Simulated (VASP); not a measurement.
# Cd4TeO3 (P1) in VASP: relaxation of cell and atoms with PBE

Aim: the relaxation of cell and atoms of Cd4TeO3 with PBE.

Program: VASP 6.6.1. These are calculated values, not measurements. Logs are shortened: lines on timing, memory, paths and dates and some standing lists are left out, and cuts for length are marked.

### 1 The crystal as given

The typed cell holds 8 atoms: a = 3.782 Å, b = 3.802 Å, c = 13.057 Å, α = 89.26°, β = 89.74°, γ = 116.90°.

The cell was built by a generator and needn't be a form met in nature.

### 2 Relaxation of cell and atoms, PBE

Contents of INCAR:

```
ALGO = Fast
EDIFF = 1E-5
EDIFFG = -0.03
ENCUT = 520
GGA = PE
IBRION = 2
ISIF = 3
ISMEAR = 0
ISYM = 0
KPAR = 4
LASPH = T
LCHARG = F
LREAL = Auto
LWAVE = F
NELM = 80
NSW = 110
PREC = Normal
SIGMA = 0.15
```

Contents of KPOINTS:

```
k-points
0
Gamma
  7 7 2
```

Contents of POSCAR:

```
Cd4TeO3
1.0
    3.7811940200      0.0969577900      0.0083322200
   -1.8066290900      3.3455223200      0.0244776300
    0.0282484900      0.1121330600     13.0560669400
Cd Te O
4 1 3
Direct
    0.3253423300      0.6695960900      0.4651191700
    0.3172888100      0.6924571000      0.8812298600
    0.0184838600      0.0088146000      0.6823182900
    0.0451909000      0.0166382700      0.2496707000
    0.0222507200      0.0629954800      0.0203468100
    0.3238846800      0.6422118100      0.2826996700
    0.3085776200      0.6365141700      0.7133927700
    0.0117698500      0.0150209800      0.4861393000
```

Potentials or basis: VASP PAW PBE potentials, release 64 (Cd, Te, O).

Started as:

```bash
$ cat potpaw_PBE.64/Cd/POTCAR potpaw_PBE.64/Te/POTCAR potpaw_PBE.64/O/POTCAR > POTCAR
$ mpirun -np 4 vasp_std > vasp.out
```

OUTCAR:

```text
EDIFF = 1E-5
   EDIFFG = -0.03
   ENCUT = 520
   GGA = PE
   IBRION = 2
   ISIF = 3
   ISMEAR = 0
   ISYM = 0
   LASPH = T
   LREAL = Auto
   NELM = 80
   NSW = 110
   PREC = Normal

 ion  position               nearest neighbor table
   1  0.325  0.670  0.465-   8 2.15   8 2.23   8 2.34   6 2.39   4 3.46   3 3.53   3 3.58   4 3.61
                             4 3.69   3 3.70
   2  0.317  0.692  0.881-   7 2.20   5 2.78   5 2.83   5 3.02   3 3.26   3 3.49   3 3.51
   3  0.018  0.009  0.682-   7 2.17   7 2.18   7 2.43   8 2.56   2 3.26   2 3.49   2 3.51   1 3.53
                             1 3.58   1 3.70
   4  0.045  0.017  0.250-   6 2.16   6 2.17   6 2.47   5 3.00   1 3.46   1 3.61   1 3.69
   5  0.022  0.063  0.020-   2 2.78   2 2.83   4 3.00   2 3.02
   6  0.324  0.642  0.283-   4 2.16   4 2.17   1 2.39   4 2.47
   7  0.309  0.637  0.713-   3 2.17   3 2.18   2 2.20   3 2.43
   8  0.012  0.015  0.486-   1 2.15   1 2.23   1 2.34   3 2.56

IMPORTANT INFORMATION: All symmetrisations will be switched off!
NOSYMM: (Re-)initialisation of all symmetry stuff for point group C_1.

----------------------------------------------------------------------------------------

                                     Primitive cell

  volume of cell :     167.4343

  direct lattice vectors                    reciprocal lattice vectors
     3.781194020  0.096957790  0.008332220     0.260858173  0.140880063 -0.001774360
    -1.806629090  3.345522320  0.024477630    -0.007554920  0.294845633 -0.002515959
     0.028248490  0.112133060 13.056066940    -0.000152312 -0.000642687  0.076598594

  length of vectors
     3.782446094  3.802239789 13.056579021     0.296474834  0.294953139  0.076601441

  position of ions in fractional coordinates (direct lattice)
     0.325342330  0.669596090  0.465119170
     0.317288810  0.692457100  0.881229860
     0.018483860  0.008814600  0.682318290
     0.045190900  0.016638270  0.249670700
     0.022250720  0.062995480  0.020346810
     0.323884680  0.642211810  0.282699670
     0.308577620  0.636514170  0.713392770
     0.011769850  0.015020980  0.486139300

  ion indices of the primitive-cell ions
   primitive index   ion index
                 1           1
                 2           2
                 3           3
                 4           4
                 5           5
                 6           6
                 7           7
                 8           8

----------------------------------------------------------------------------------------

 KPOINTS: k-points

Automatic generation of k-mesh.
 Grid dimensions read from file:
 generate k-points for:    7    7    2

 Generating k-lattice:

  Cartesian coordinates                     Fractional coordinates (reciprocal lattice)
     0.037265453  0.020125723 -0.000253480     0.142857143  0.000000000  0.000000000
    -0.001079274  0.042120805 -0.000359423    -0.000000000  0.142857143 -0.000000000
    -0.000076156 -0.000321344  0.038299297    -0.000000000 -0.000000000  0.500000000

  Length of vectors
     0.042353548  0.042136163  0.038300721

  Shift w.r.t. Gamma in fractional coordinates (k-lattice)
     0.000000000  0.000000000  0.000000000

 Subroutine IBZKPT returns following result:
 ===========================================

 Found     50 irreducible k-points:

 Following reciprocal coordinates:
            Coordinates               Weight
  0.000000  0.000000  0.000000      1.000000
  0.142857  0.000000  0.000000      2.000000
  0.285714  0.000000  0.000000      2.000000
  0.428571  0.000000  0.000000      2.000000
  0.000000  0.142857  0.000000      2.000000
  0.142857  0.142857  0.000000      2.000000
[... 16 lines left out ...]
 -0.428571  0.428571  0.000000      2.000000
 -0.285714  0.428571  0.000000      2.000000
 [... further k-points ...]
   k-points           NKPTS =     50   k-points in BZ     NKDIM =     50   number of bands    NBANDS=     43
   number of dos      NEDOS =    301   number of ions     NIONS =      8
   total plane-waves  NPLWV =  46080
   dimension x,y,z NGX =    24 NGY =   24 NGZ =   80
   dimension x,y,z NGXF=    48 NGYF=   48 NGZF=  160
   ions per type =               4   1   3
   NGX,Y,Z   is equivalent  to a cutoff of  10.55, 10.49, 10.19 a.u.
   NGXF,Y,Z  is equivalent  to a cutoff of  21.10, 20.99, 20.37 a.u.
 SYSTEM =  unknown system
   PREC   = normal    normal or accurate (medium, high low for compatibility)
   ISTART =      0    job   : 0-new  1-cont  2-samecut
   ICHARG =      2    charge: 1-file 2-atom 10-const
   ISPIN  =      1    spin polarized calculation?
   LNONCOLLINEAR =      F non collinear calculations
   LSORBIT =      F    spin-orbit coupling
   LASPH  =      T    aspherical Exc in radial PAW
   ENCUT  =  520.0 eV  38.22 Ry    6.18 a.u.   7.03  7.07 24.28*2*pi/ulx,y,z
   NELM   =     80;   NELMIN=  2; NELMDL= -5     # of ELM steps
   EDIFF  = 0.1E-04   stopping-criterion for ELM
   LREAL  =      T    real-space projection
   EDIFFG = -.3E-01   stopping-criterion for IOM
   NSW    =    110    number of steps for IOM
   IBRION =      2    ionic relax: 0-MD 1-quasi-New 2-CG
   NFREE  =      1    steps in history (QN), initial steepest desc. (CG)
   ISIF   =      3    stress and relaxation
   ISYM   =      0    0-nonsym 1-usesym 2-fastsym
   POTIM  = 0.5000    time-step for ionic-motion
   TEBEG  =    0.0;   TEEND  =   0.0 temperature during run
   PSTRESS=    0.0 pullay stress
   NELECT =      72.0000    total number of electrons
   NUPDOWN=      -1.0000    fix difference up-down
   EMIN   =  10.00;   EMAX   =-10.00  energy-range for DOS
   EFERMI =   0.00;   METHOD = LEGACY
   ISMEAR =     0;   SIGMA  =   0.15  broadening in eV -4-tet -1-fermi 0-gaus
   EFERMI_NEDOS =   21; number of points for ismear=-14 and -15
   IALGO  =     68    algorithm
   IMIX   =      4    mixing-type and parameters
     AMIX     =   0.40;   BMIX     =  1.00
     AMIX_MAG =   1.60;   BMIX_MAG =  1.00
  volume/ion in A,a.u.               =      20.93       141.24
  Fermi-wavevector in a.u.,A,eV,Ry     =   1.235675  2.335087 20.774625  1.526892
  Thomas-Fermi vector in A             =   2.370314
   LORBIT       =      0    0 simple, 1 ext, 2 COOP (PROOUT), +10 PAW based schemes
   GGA     = PE    functional components
   LHFCALC =     F    Hartree Fock is set to
   AEXX    =    0.0000 exact exchange contribution
   IVDW    =     0    specifies the selected vdW correction
   LEPSILON=     F    determine dielectric tensor
   LRPA    =     F    only Hartree local field effects (RPA)
 conjugate gradient relaxation of ions
 non-spin polarized calculation
 RMM-DIIS sequential band-by-band and
 Gauss-broadening in eV      SIGMA  =   0.15
  energy-cutoff  :      520.00
  volume of cell :      167.43
 maximum number of plane-waves:      4540
   NGX = 15   NGY = 15   NGZ = 49

--------------------------------------- Ionic step        1  -------------------------------------------

 number of electron      72.0000008 magnetization

 Free energy of the ion-electron system (eV)
  ---------------------------------------------------
  ext. energy  EPLUGINS =         0.00000000
  ---------------------------------------------------
  free energy    TOTEN  =       -26.47973364 eV

  energy without entropy =      -26.46364504  energy(sigma->0) =      -26.47168934

------------------------ aborting loop because EDIFF is reached ----------------------------------------

  FORCE on cell =-STRESS in cart. coord.  units (eV):
  Direction    XX          YY          ZZ          XY          YZ          ZX
  --------------------------------------------------------------------------------------
  -------------------------------------------------------------------------------------
  Total        0.0746771      1.3007760     -2.5452457     -3.5462461     -0.6306045      0.0986185
  in kB        0.7145840     12.4471106    -24.3554264    -33.9339870     -6.0342475      0.9436795
  external PRESSURE =      -3.7312439 kB  Pullay stress =       0.0000000 kB
[... 107 lines left out ...]
  FREE ENERGIE OF THE ION-ELECTRON SYSTEM (eV)
  ---------------------------------------------------
  free  energy   TOTEN  =       -26.8851050902 eV

  energy  without entropy=      -26.8739207068  energy(sigma->0) =      -26.87951290

[... ionic steps 4 to 21 ...]

--------------------------------------- Ionic step       22  -------------------------------------------

 number of electron      72.0000038 magnetization

------------------------ aborting loop because EDIFF is reached ----------------------------------------

  FORCE on cell =-STRESS in cart. coord.  units (eV):
  Direction    XX          YY          ZZ          XY          YZ          ZX
  --------------------------------------------------------------------------------------
  -------------------------------------------------------------------------------------
  Total        0.0696184      0.1266304      0.0603935     -0.0071282      0.0021708     -0.0371270
  in kB        0.6749667      1.2277116      0.5855295     -0.0691100      0.0210467     -0.3599555
  external PRESSURE =       0.8294026 kB  Pullay stress =       0.0000000 kB
[... 69 lines left out ...]
  energy  without entropy=      -26.9731072466  energy(sigma->0) =      -26.97690681

--------------------------------------- Ionic step       24  -------------------------------------------

 number of electron      72.0000033 magnetization

 Free energy of the ion-electron system (eV)
  ---------------------------------------------------
  ext. energy  EPLUGINS =         0.00000000
  ---------------------------------------------------
  free energy    TOTEN  =       -26.98140075 eV

  energy without entropy =      -26.97402869  energy(sigma->0) =      -26.97771472

 E-fermi :   2.4069     XC(G=0):  -9.6370

 val. band max:        2.2371431164   @ k =   0.2857   0.0000   0.0000
 cond. band min:       2.4982520286   @ k =   0.1429  -0.0000   0.5000
 fundamental gap:      0.2611089122
 Fermi energy:         2.4069124187

 k-point     1 :       0.0000    0.0000    0.0000
  band No.  band energies     occupation
      1     -15.8071      2.00000
      2     -15.5183      2.00000
      3     -15.3638      2.00000
      4      -9.6114      2.00000
      5      -6.4816      2.00000
      6      -6.4524      2.00000
[... 1093 lines left out ...]
     42       7.1483      0.00000
     43       7.5947      0.00000

 [... further k-points ...]
[... 5 lines left out ...]
  --------------------------------------------------------------------------------------
  -------------------------------------------------------------------------------------
  Total       -0.0048973      0.0442335     -0.0258428      0.0217898     -0.0141281      0.0015092
  in kB       -0.0474374      0.4284661     -0.2503252      0.2110660     -0.1368512      0.0146186
  external PRESSURE =       0.0435679 kB  Pullay stress =       0.0000000 kB
[... 23 lines left out ...]
  FREE ENERGIE OF THE ION-ELECTRON SYSTEM (eV)
  ---------------------------------------------------
  free  energy   TOTEN  =       -26.9814007507 eV

  energy  without entropy=      -26.9740286932  energy(sigma->0) =      -26.97771472

 reached required accuracy - stopping structural energy minimisation
```

Wall time 5.9 min (4 MPI ranks of Intel Xeon Platinum 8559C (Emerald Rapids), shared host); peak memory 0.35 GiB.

What came out:

```
Free energy                            : -26.9814 eV
Relaxed volume                         : 20.68 Å³/atom
Relaxed cell                           : a = 3.844 Å, b = 3.836 Å, c = 12.936 Å, α = 90.87°, β = 89.28°, γ = 119.86°
Space group after relaxing (to 0.05 Å) : P1 (No. 1)
Energy gained by relaxing              : 62.7 meV/atom
Ionic steps                            : 24
Pressure after relaxing                : 0.0 GPa
Largest force after relaxing           : 0.028 eV/Å
Band gap on the k mesh                 : none (metal or under the smearing width)
```

Forces on the atoms (eV/Å):
```
Cd  -0.002 -0.007 -0.017
Cd   0.001 -0.017  0.003
Cd  -0.001  0.020 -0.019
Cd   0.001  0.005  0.009
Te   0.009 -0.008  0.008
O   -0.005 -0.006 -0.008
O   -0.020  0.010  0.007
O    0.018  0.004  0.018
```

The path:
| step | energy change (eV) | largest force (eV/Å) | pressure (GPa) | volume (Å³) |
| --- | --- | --- | --- | --- |
| 1 | 0.0000 | 1.3056 | -0.37 | 167.43 |
| 2 | -0.3352 | 0.8584 | -0.74 | 166.15 |
| 3 | -0.4054 | 0.6037 | -0.21 | 165.10 |
| 4 | -0.4560 | 0.2437 | 0.33 | 164.12 |
| 5 | -0.4586 | 0.2362 | 0.55 | 163.86 |
| 6 | -0.4775 | 0.1416 | -0.18 | 165.65 |
| 7 | -0.4783 | 0.1451 | -0.64 | 166.47 |
| 8 | -0.4786 | 0.1373 | -0.53 | 166.19 |
| 9 | -0.4884 | 0.1500 | -0.05 | 165.04 |
| 10 | -0.4890 | 0.1776 | 0.34 | 164.26 |
| 11 | -0.4893 | 0.1694 | 0.30 | 164.50 |
| 12 | -0.4955 | 0.0872 | 0.03 | 165.06 |
| 13 | -0.4960 | 0.0992 | -0.02 | 165.26 |
| 14 | -0.4983 | 0.0537 | 0.02 | 165.33 |
| 15 | -0.4987 | 0.0495 | 0.03 | 165.36 |
| 16 | -0.4983 | 0.0985 | 0.07 | 165.41 |
| 17 | -0.4988 | 0.0557 | 0.03 | 165.37 |
| 18 | -0.4999 | 0.0446 | -0.04 | 165.54 |
| 19 | -0.5001 | 0.0454 | -0.07 | 165.61 |
| 20 | -0.5001 | 0.0687 | -0.12 | 165.75 |
| 21 | -0.5001 | 0.0501 | -0.11 | 165.67 |
| 22 | -0.5009 | 0.0392 | 0.08 | 165.25 |
| 23 | -0.5010 | 0.0392 | 0.12 | 165.13 |
| 24 | -0.5017 | 0.0276 | 0.00 | 165.40 |

Final structure:
```
Cd Te O
1.0
     3.84370    0.00963    0.02444
    -1.91779    3.32202   -0.03116
     0.08022   -0.05991   12.93585
Cd Te O
4 1 3
Direct
  0.34065 0.66876 0.46042
  0.33442 0.69990 0.88462
  0.00016 0.00327 0.67010
  0.01456 0.99544 0.25022
  0.99631 0.03704 0.01788
  0.34780 0.66502 0.28473
  0.33448 0.67188 0.71634
  0.00442 0.00292 0.49661
```

The «fundamental gap» in VASP's log is the distance between the sampled levels on either side of the Fermi energy, which even a metal has on a finite mesh.

A second look at the settings:

There is a warning in the output of the VASP run above:

```
You have a (more or less) 'small supercell' and for smaller cells
it is recommended to use the reciprocal-space projection scheme!
The real-space optimization is not efficient for small cells and it
is also less accurate ...
Therefore, set LREAL=.FALSE. in the INCAR file.
```

LREAL = Auto evaluates the projectors on a real-space grid. That approximation is meant to save time in large cells, and LREAL = .FALSE. avoids its error.

So the calculation was run again with this line in the INCAR, all else as before:

```
LREAL = .FALSE.
```

The warning no longer appears.

|  | first run | second run |
| --- | --- | --- |
| energy per atom, σ → 0 (eV) | -3.3722 | -3.3721 |
| relaxed volume per atom (Å³) | 20.68 | 20.67 |
| relaxed length of the first cell vector (Å) | 3.844 | 3.847 |
| relaxed length of the second cell vector (Å) | 3.836 | 3.840 |
| relaxed length of the third cell vector (Å) | 12.936 | 12.918 |

Here the values hardly move, which could only be known by checking.

Both runs used VASP 6.6.1, the later one in a build with local bug fixes. The second took 21 min on one core of an Intel Xeon 6975P-C, on a shared host.
